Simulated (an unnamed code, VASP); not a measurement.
# Zr3C2Cl2 (Zr3C2Cl2 MXene sheet) in two plane-wave programs

One calculation is typed for both programs; each brings its own data sets. How far apart do they land? The cell is taken from a series of runs on this material, whose earlier steps may have relaxed, scaled, displaced or heated it; both programs get it as it stands.

Program: the unnamed code. Level of theory: plane waves, with VASP 6.6.1 beside it; single point at PBE. Results are calculated unless marked as measured.

## (1) The structure

The cell holds 7 atoms: 2 Cl, 3 Zr and 2 C. Cell: a = 3.300 Å, b = 3.300 Å, c = 19.700 Å, α = 90.0°, β = 90.0°, γ = 120.0°. It derives from Zr3C2Cl2. Vacuum lies along c.

## (2) VASP: single point, PBE

With cell and atoms fixed, the geometry can't cause a difference; cores, projectors, grids and the points listed under the comparison can.

Lines of VASP's logs that name or quote its potential files are left out.

INCAR

```
SYSTEM = Zr3C2Cl2
PREC = Accurate
ENCUT = 520
EDIFF = 1E-06
NELM = 120
ISMEAR = 0
SIGMA = 0.1
LREAL = .FALSE.
ALGO = Normal
GGA = PE
NBANDS = 36
LASPH = .TRUE.
LORBIT = 11
LWAVE = .FALSE.
LCHARG = .FALSE.
ISIF = 2
LDIPOL = .TRUE.
IDIPOL = 3
DIPOL = 0.5 0.5 0.5
LVHAR = .TRUE.
GGA_COMPAT = .FALSE.
NELMDL = -8
KPAR = 2
```

POSCAR

```
Zr3C2Cl2
1.0
    3.3000000000      0.0000000000      0.0000000000
   -1.6500000000      2.8578800000      0.0000000000
    0.0000000000      0.0000000000     19.7000000000
Cl Zr C
2 3 2
Direct
    0.0000000000      0.0000000000      0.3299492400
    0.0000000000      0.0000000000      0.6700507600
    0.3333333333      0.6666666667      0.3832487300
    0.0000000000      0.0000000000      0.5000000000
    0.6666666667      0.3333333333      0.6167512700
    0.6666666667      0.3333333333      0.4416243700
    0.3333333333      0.6666666667      0.5583756300
```

KPOINTS

```
Automatic mesh
0
Gamma
6 6 1
0 0 0
```

PAW data sets: Cl, Zr_sv and C (PBE family, release 64).

Run with:

```console
> mpirun -np 2 vasp_std
```

Numbers of over 12 decimals in the logs are rounded to 6 here.

Log:

```text
[banner, memory and clock lines left out]
running    2 mpi-ranks, on    1 nodes
 distrk:  each k-point on    1 cores,    2 groups
 distr:  one band on    1 cores,    1 groups

 POSCAR found type information on POSCAR ClZrC
 POSCAR found :  3 types and       7 ions
 LDA part: xc-table for (Slater+PW92), standard interpolation
 POSCAR, INCAR and KPOINTS ok, starting setup
 FFT: planning ... GRIDC
 FFT: planning ... GRID_SOFT
 FFT: planning ... GRID
 WAVECAR not read
 entering main loop
       N       E                     dE             d eps       ncg     rms          rms(c)
DAV:   1     0.640800697376E+03    0.64080E+03   -0.30805E+04   544   0.149E+03
DAV:   2     0.251410312573E+01   -0.63829E+03   -0.62696E+03   612   0.428E+02
DAV:   3    -0.537379060953E+02   -0.56252E+02   -0.55735E+02   760   0.109E+02
DAV:   4    -0.591322167548E+02   -0.53943E+01   -0.53844E+01   856   0.293E+01
DAV:   5    -0.593590315055E+02   -0.22681E+00   -0.22679E+00   728   0.528E+00
DAV:   6    -0.593671694697E+02   -0.81380E-02   -0.81379E-02   712   0.979E-01
DAV:   7    -0.593675092128E+02   -0.33974E-03   -0.33974E-03   800   0.179E-01
DAV:   8    -0.593675220951E+02   -0.12882E-04   -0.12882E-04   704   0.349E-02    0.614E+01
DAV:   9    -0.471693036357E+02    0.12198E+02   -0.66105E+01   620   0.443E+01    0.296E+01
DAV:  10    -0.476704313811E+02   -0.50113E+00   -0.13703E+01   608   0.174E+01    0.114E+01
DAV:  11    -0.471877616737E+02    0.48267E+00   -0.38624E+00   644   0.124E+01    0.185E+00
DAV:  12    -0.471841298349E+02    0.36318E-02   -0.26540E-01   656   0.281E+00    0.117E+00
DAV:  13    -0.471785101246E+02    0.56197E-02   -0.82773E-02   660   0.165E+00    0.621E-01
DAV:  14    -0.471755923288E+02    0.29178E-02   -0.34816E-02   604   0.112E+00    0.223E-01
[...]
DAV:  19    -0.471757007076E+02   -0.10153E-03   -0.33889E-05   580   0.212E-02    0.138E-02
DAV:  20    -0.471758070717E+02   -0.10636E-03   -0.21007E-05   524   0.183E-02    0.901E-03
DAV:  21    -0.471760078557E+02   -0.20078E-03   -0.10607E-05   500   0.889E-03    0.566E-03
DAV:  22    -0.471760665605E+02   -0.58705E-04   -0.64090E-06   448   0.633E-03    0.402E-03
DAV:  23    -0.471760832012E+02   -0.16641E-04   -0.11126E-06   444   0.358E-03    0.198E-03
DAV:  24    -0.471760935869E+02   -0.10386E-04   -0.78049E-07   420   0.196E-03    0.545E-04
DAV:  25    -0.471760979277E+02   -0.43408E-05   -0.29104E-07   404   0.107E-03    0.857E-04
DAV:  26    -0.471760982960E+02   -0.36830E-06   -0.30943E-08   352   0.497E-04
   1 F= -.47176098E+02 E0= -.47172089E+02  d E =-.801931E-02
```

Parts of OUTCAR (step 2):

```text
ion  position               nearest neighbor table
   1  0.000  0.000  0.330-   3 2.18   3 2.18   3 2.18
   2  0.000  0.000  0.670-   5 2.18   5 2.18   5 2.18
   3  0.333  0.667  0.383-   1 2.18   1 2.18   1 2.18   6 2.23   6 2.23   6 2.23   4 2.99   4 2.99
                             4 2.99
   4  0.000  0.000  0.500-   7 2.23   6 2.23   7 2.23   6 2.23   6 2.23   7 2.23   3 2.99   5 2.99
                             5 2.99   3 2.99   3 2.99   5 2.99
   5  0.667  0.333  0.617-   2 2.18   2 2.18   2 2.18   7 2.23   7 2.23   7 2.23   4 2.99   4 2.99
                             4 2.99
   6  0.667  0.333  0.442-   4 2.23   3 2.23   4 2.23   4 2.23   3 2.23   3 2.23
   7  0.333  0.667  0.558-   4 2.23   5 2.23   4 2.23   4 2.23   5 2.23   5 2.23

  LATTYP: Found a hexagonal cell.
 ALAT       =     3.3000000000
 C/A-ratio  =     5.9696969697

 Subroutine GETGRP returns: Found 12 space group operations
 (whereof 12 operations were pure point group operations)

The static configuration has the point symmetry D_3d.

 Found      7 irreducible k-points:

   k-points           NKPTS =      7   k-points in BZ     NKDIM =      7   number of bands    NBANDS=     36

   dimension x,y,z NGX =    28 NGY =   28 NGZ =  150
   dimension x,y,z NGXF=    56 NGYF=   56 NGZF=  300

   ENCUT  =  520.0 eV  38.22 Ry    6.18 a.u.   6.14  6.14 36.63*2*pi/ulx,y,z

   NELECT =      58.0000    total number of electrons

 k-points in reciprocal lattice and weights: Automatic mesh
   0.00000000  0.00000000  0.00000000       0.028
   0.16666667  0.00000000  0.00000000       0.167
   0.33333333  0.00000000  0.00000000       0.167
   0.50000000  0.00000000  0.00000000       0.083
   0.16666667  0.16666667  0.00000000       0.167
   0.33333333  0.16666667  0.00000000       0.333
   0.33333333  0.33333333  0.00000000       0.056

 dipolmoment           0.000000      0.000000      0.000000 electrons x Angstroem

 average (electrostatic) potential at core
       1 -94.6949       2 -94.6949       3 -78.9852       4 -78.0021       5 -78.9852
       6 -49.8311       7 -49.8311

 E-fermi :   4.2508

 k-point     1 :       0.0000    0.0000    0.0000
  band No.  band energies     occupation
    ...
     26       3.0277      2.00000
     27       3.0277      2.00000
     28       3.3012      2.00000
     29       3.5838      2.00000
     30       3.5838      2.00000
     31       4.5048      0.00033
     32       4.5048      0.00033
     33       5.9062      0.00000
     34       6.1976      0.00000
     35       6.3744      0.00000
    ...

 k-point     2 :       0.1667    0.0000    0.0000
  band No.  band energies     occupation
    ...
     25       0.5737      2.00000
     26       1.7044      2.00000
     27       2.0127      2.00000
     28       2.5545      2.00000
     29       3.5708      2.00000
     30       4.5918      0.00000
     31       4.8642      0.00000
     32       5.6810      0.00000
     33       6.1642      0.00000
     34       6.6998      0.00000
    ...

 k-point     3 :       0.3333    0.0000    0.0000
  band No.  band energies     occupation
    ...
     25       1.0339      2.00000
     26       1.2888      2.00000
     27       2.0305      2.00000
     28       2.1448      2.00000
     29       2.7036      2.00000
     30       5.0325      0.00000
     31       6.0204      0.00000
     32       6.7150      0.00000
     33       6.7437      0.00000
     34       7.4347      0.00000
    ...

  Total       43.3467650     43.3466488     45.2175013      0.0000000     -0.0000000      0.0000000
  in kB      373.8032894    373.8022868    389.9356901      0.0000000     -0.0000000      0.0000000
  external PRESSURE =     379.1804221 kB  Pullay stress =       0.0000000 kB

  energy-cutoff  :      520.00
  volume of cell :      185.79
      direct lattice vectors                 reciprocal lattice vectors
     3.300000000  0.000000000  0.000000000     0.303030303  0.174954862  0.000000000
    -1.650000000  2.857880000  0.000000000     0.000000000  0.349909723  0.000000000
     0.000000000  0.000000000 19.700000000     0.000000000  0.000000000  0.050761421

 POSITION                                       TOTAL-FORCE (eV/Angst)
 -----------------------------------------------------------------------------------
      0.00000      0.00000      6.50000        -0.000000      0.000000    -11.783868
      0.00000      0.00000     13.20000         0.000000      0.000000     11.783868
     -0.00000      1.90525      7.55000        -0.000000      0.000000      7.879163
      0.00000      0.00000      9.85000         0.000000     -0.000000      0.000000
      1.65000      0.95263     12.15000         0.000000     -0.000000     -7.879163
      1.65000      0.95263      8.70000         0.000000     -0.000000     -1.118862
     -0.00000      1.90525     11.00000         0.000000     -0.000000      1.118862
 -----------------------------------------------------------------------------------
    total drift:                               -0.000000      0.000000      0.000000

  FREE ENERGIE OF THE ION-ELECTRON SYSTEM (eV)
  ---------------------------------------------------
  free  energy   TOTEN  =       -47.1760982960 eV

  energy  without entropy=      -47.1680789823  energy(sigma->0) =      -47.17208864

 vacuum level on the upper side and lower side of the slab         7.125         7.125

 total charge
# of ion       s       p       d       tot
------------------------------------------
    1        1.624   3.762   0.000   5.386
    2        1.624   3.762   0.000   5.386
    3        2.222   6.107   2.180  10.508
    4        2.209   6.093   1.960  10.262
    5        2.222   6.107   2.180  10.508
    6        0.911   1.569   0.000   2.480
    7        0.911   1.569   0.000   2.480
--------------------------------------------------
tot         11.722  28.970   6.319  47.011

[... 3 further parts left out ...]
```

The run ends at a pressure of 37.92 GPa, with forces up to 12 eV/Å.

## (3) the unnamed code: single point, PBE

The unnamed code runs on its default PAW (the set named soft_2) files.

The same cell, functional, mesh and smearing now go to the unnamed code, which takes its cutoff from its data sets.

input.yaml

```yaml
crystal:
  lattice:
    - [3.3, 0.0, 0.0]
    - [-1.65, 2.85788, 0.0]
    - [0.0, 0.0, 19.7]
  atoms:
    - { symbol: Cl, position: [0.0, 0.0, 0.32994924] }
    - { symbol: Zr, position: [0.33333333, 0.66666667, 0.38324873] }
    - { symbol: C, position: [0.66666667, 0.33333333, 0.44162437] }
    - { symbol: Zr, position: [0.0, 0.0, 0.5] }
    - { symbol: C, position: [0.33333333, 0.66666667, 0.55837563] }
    - { symbol: Zr, position: [0.66666667, 0.33333333, 0.61675127] }
    - { symbol: Cl, position: [0.0, 0.0, 0.67005076] }
  periodic: [true, true, false]
kpoints:
  mp_grid: { grid: [6, 6, 1] }
hamiltonian:
  xc: pbe
scf:
  occupations: { method: gaussian, width: 0.1 }
output:
  forces: true
  stress: true
  eigenvalues: true
```

Run with:

```console
> dft run input.yaml --threads 4 --pin off --max-ram 16384MiB --backend cpu --events-out ev --progress --plain --runs-dir out
```

Log:

```text
Warning: crystal.periodic: the lattice vector that does not repeat stood 0.000° off the slab's normal, 19.700 Å along it as the deck builds it. The run solves the slab on a vector along the normal, 37.200 Å long, with every atom where it was (on the deck's vector they left 13.00 Å outside them, and the widest stretch free of ions among them is 1.15 Å). A fractional position that the run reports is one of the run's ce [...]
crystal.periodic: the lattice vector that does not repeat stood 0.000° off the slab's normal, 19.700 Å along it as the deck builds it. The run solves the slab on a vector along the normal, 37.200 Å long, with every atom where it was (on the deck's vector they left 13.00 Å outside them, and the widest stretch free of ions among them is 1.15 Å). A fractional position that the run reports is one of the run's cell, which [...]
Engine: dft, aarch64-unknown-linux-gnu
Pseudopotentials: kind: paw
Pseudopotential: Cl, paw, valence charge 7, recommended cutoff 420 eV (normal), Cl.paw
Pseudopotential: Zr, paw, valence charge 12, recommended cutoff 420 eV (normal), Zr.paw
Pseudopotential: C, paw, valence charge 4, recommended cutoff 420 eV (normal), C.paw
Functional definition: PBE
  parameter kappa = 0.804
  parameter beta = 0.066725
  exchange = pbe_x(kappa = kappa, mu = beta*pi^2/3)
  correlation = pbe_c(beta = beta)
Crystal: 7 atoms, lattice volume = 350.833 Å³
Basis set: ecut = 420 eV, 6953 PW (Γ), exchange–correlation on 48×48×500 points (8 copies of the dense FFT grid, shifted against one another)
Bands: 36, of which v1, the nominal top of the filled ones, is band 29 counted from 1 (28 counted from 0)
Symmetry: 12 space group operations
Space group: P-3m1 (ITA 164), of the structure as read, at distance tolerance 7.1e-5 Å
k-points: 7 of 36
Non-local potential: Cl, projectors of the file, l = 0: 2, l = 1: 2, l = 2: 2
Non-local potential: Zr, projectors of the file, l = 0: 3, l = 1: 2, l = 2: 2, l = 3: 2
Non-local potential: C, projectors of the file, l = 0: 2, l = 1: 2, l = 2: 1
PAW form: soft (Blöchl's): semilocal exchange-correlation on the pseudo side does not see the compensation charge
PAW one-centre angular grid: Cl, 110 points (default); XC on 64 Gauss nodes
PAW one-centre angular grid: Zr, 590 points (default); XC on 64 Gauss nodes
PAW one-centre angular grid: C, 110 points (default); XC on 64 Gauss nodes
Initial density: superposition of atomic densities (neutral atoms: chi_scale 0, normalization atom), corrected by the library's trained network
Initial wavefunctions: pseudopotential atomic-orbital guess
Functional: x = pbe(κ = 0.804, μ = 0.219515), c = pbe(β = 0.066725)
SCF iter   1: F=—  HF=-15211.953629 eV  |F-HF|=—  |Δ(HF+E_count)|=         —  Δρ=4.21e-3  dr2=1.74e-1  ethr=1.77e-3  ⟨swp⟩=13.9  Hψ=1843  notcnv=0
preconditioner: auto → LDOS  [insulator: Δε(μ)=0.177 eV  Ē_g=9.670 eV  σ=0.100 eV  W_gap=0.74  n_scr=22 (ndim 8)  ℏωp=11.6 eV  f_vac=0.728  D(μ)=1.82/eV (n_scr^D=10)  ε∞_Penn≈2.4  β→1.0]
SCF iter   2: F=—  HF=-15211.940311 eV  |F-HF|=—  |Δ(HF+E_count)|=   1.33e-2  Δρ=3.30e-3  dr2=9.31e-2  ethr=3.00e-4  ⟨swp⟩=3.6  Hψ=627  notcnv=0  defer=11
SCF iter   3: F=—  HF=-15211.928616 eV  |F-HF|=—  |Δ(HF+E_count)|=   1.17e-2  Δρ=7.49e-4  dr2=3.71e-3  ethr=1.60e-4  ⟨swp⟩=3.3  Hψ=438  notcnv=0  defer=11
SCF iter   4: F=—  HF=-15211.927917 eV  |F-HF|=—  |Δ(HF+E_count)|=   6.99e-4  Δρ=1.41e-4  dr2=4.01e-5  ethr=6.40e-6  ⟨swp⟩=3.6  Hψ=562  notcnv=0  defer=11
SCF iter   5: F=—  HF=-15211.927667 eV  |F-HF|=—  |Δ(HF+E_count)|=   2.50e-4  Δρ=3.63e-5  dr2=3.57e-6  ethr=6.92e-8  ⟨swp⟩=3.6  Hψ=640  notcnv=0  defer=11
SCF iter   6: F=—  HF=-15211.927671 eV  |F-HF|=—  |Δ(HF+E_count)|=   3.55e-6  Δρ=8.55e-6  dr2=2.76e-7  ethr=6.15e-9  ⟨swp⟩=3.3  Hψ=546  notcnv=0  defer=11
SCF iter   7: F=-15211.927671 eV  HF=-15211.927671 eV  |F-HF|=7.57e-8  |Δ(HF+E_count)|=   1.82e-7  Δρ=2.21e-6  dr2=1.97e-8  ethr=1.72e-10  ⟨swp⟩=20.0  Hψ=1811  notcnv=0
SCF 1 converged in 7 iterations: F = -15211.927671 eV  dr2 = 1.97e-8
  greatest PAW one-centre occupation: 0.996 electrons in one spin orbital (limit 2), on the Zr atom at site 5 (counted from 0), in its partial waves of l = 0
SCF converged after 7 iterations
Free energy (F): -15211.927671 eV
Harris-Foulkes:  -15211.927671 eV  (|F-HF|=7.57e-8)
Internal energy: -15211.919643 eV  (E = F + TS)
E sigma→0 (E₀):  -15211.923657 eV
Entropy (-TS):   -0.008028 eV (-1.147 meV/atom)
Fermi energy:    -2.915513 eV
--- Per-component energies (eV) ---
  E_band       = -1190.565002
  E_kinetic    = 1575.811213
  E_local      = -216395.669128  (includes V_loc(G=0)·N_el)
  E_nonlocal   = 350.454883
  E_hartree    = 107249.628376
  E_xc         = -821.657930
  E_vxc        = -971.367627  (∫ρ·V_xc dr)
  E_paw        = -10380.700666  (= ΣΔE_a)
  E_vpaw       = -249.073333  (= ΣTr[D̂ρ^β])
  E_aug_tail   = 0.000250  (compensation charges beyond the density's cutoff)
  E_ewald      = 103210.213358
  E_smearing   = -0.008028  (= −TS)
  E_closure    = -0.000000  (closes the sum)
  Σ components = -15211.927671   (vs F -15211.927671, Δ=0.00e0)
--- Forces (eV/Å), atoms counted from 1 ---
  atom   1  Cl    -0.00000000     0.00000000   -11.77130669
  atom   2  Zr     0.00000000     0.00000000     7.85605817
  atom   3  C     -0.00000000    -0.00000000    -1.09063003
  atom   4  Zr     0.00000000     0.00000000     0.00000000
  atom   5  C      0.00000000     0.00000000     1.09063003
  atom   6  Zr    -0.00000000    -0.00000000    -7.85605817
  atom   7  Cl     0.00000000    -0.00000000    11.77130669
  max |Σ_I F_I| component: 3.70e-17 eV/Å
--- 2D stress c σ (N/m, compression-positive) ---
       73.644329       0.000000       0.000000
       -0.000000      73.644329       0.000000
        0.000000       0.000000       0.000000
  P = ½ c Tr σ = 73.6443 N/m
--- Band table (eV; the first three rows and the last of 7) ---
  k-point 0: bands = [... 25 lower, -4.1299, -4.1299, -3.8571, -3.5859, -3.5859, -2.6736, -2.6736, -1.2526 (-1.2526°), ... 3 higher]
  k-point 1: bands = [... 25 lower, -5.4577, -5.1511, -4.6070, -3.5902, -2.5796, -2.3070, -1.4943, -1.0037 (-1.0037°), ... 3 higher]
  k-point 2: bands = [... 25 lower, -5.8758, -5.1342, -5.0119, -4.4532, -2.1365, -1.1529, -0.4660, -0.4279, ... 3 higher]
  k-point 6: bands = [... 25 lower, -5.9675, -5.9675, -5.8439, -2.4466, -2.4466, -1.1990, -0.9300, -0.9300, ... 3 higher]
  ° read free of the cell's end (the report's vacuum.weakly_bound_levels)
```

Elapsed: 3 s, on 4 threads of Arm Neoverse V1, shared host; peak memory 0.76 GiB.

## (4) Differences

Known differences besides the potentials themselves: the unnamed code cuts the interaction across the vacuum, VASP repeats the sheet with a dipole correction; the cutoff is 420 eV in the unnamed code and 520 eV in VASP. Total energies have different zeros and are not compared.

Forces (eV/Å; atoms numbered as in POSCAR):

| atom | unnamed code x, y, z | VASP x, y, z |
| --- | --- | --- |
| Cl1 | 0.000, 0.000, -11.771 | 0.000, 0.000, -11.784 |
| Cl2 | 0.000, 0.000, 11.771 | 0.000, 0.000, 11.784 |
| Zr3 | 0.000, 0.000, 7.856 | 0.000, 0.000, 7.879 |
| Zr4 | 0.000, 0.000, 0.000 | 0.000, 0.000, 0.000 |
| Zr5 | 0.000, 0.000, -7.856 | 0.000, 0.000, -7.879 |
| C6 | 0.000, 0.000, -1.091 | 0.000, 0.000, -1.119 |
| C7 | 0.000, 0.000, 1.091 | 0.000, 0.000, 1.119 |

The forces differ by 12 meV/Å r.m.s., which is 0.3 % of the r.m.s. force of 4.388 eV/Å (both taken over all components). With vacuum in the cell, a pressure given here is an average over mostly empty space and none of the material.

## (5) Results

| Item | Value |
| --- | --- |
| r.m.s. force difference (single point, PBE) | 0.27 % of the r.m.s. force |

In words: The r.m.s. force difference is 0.27 % of the r.m.s. force (single point, PBE), within the 3 % picked in this series as the mark of a large difference. VASP runs on this material, other cells of it included, that failed, so that no pair exists: zone-centre phonons, PBE (timeout). How closely two codes agree says nothing of how well the functional describes the real material.

[Lines on the potential files, build, host, timing and source positions are cut from VASP's logs without a mark.]

[Logs are printed without paths, hosts, clocks, repeated set-up lines and the standing remarks that a program may print on its own settings, such as how far it seeks lower states.]

[Hosts, paths, dates, database ids (printed as entryN), source tags and the programs' standing remarks are cut or masked in the printed files.]
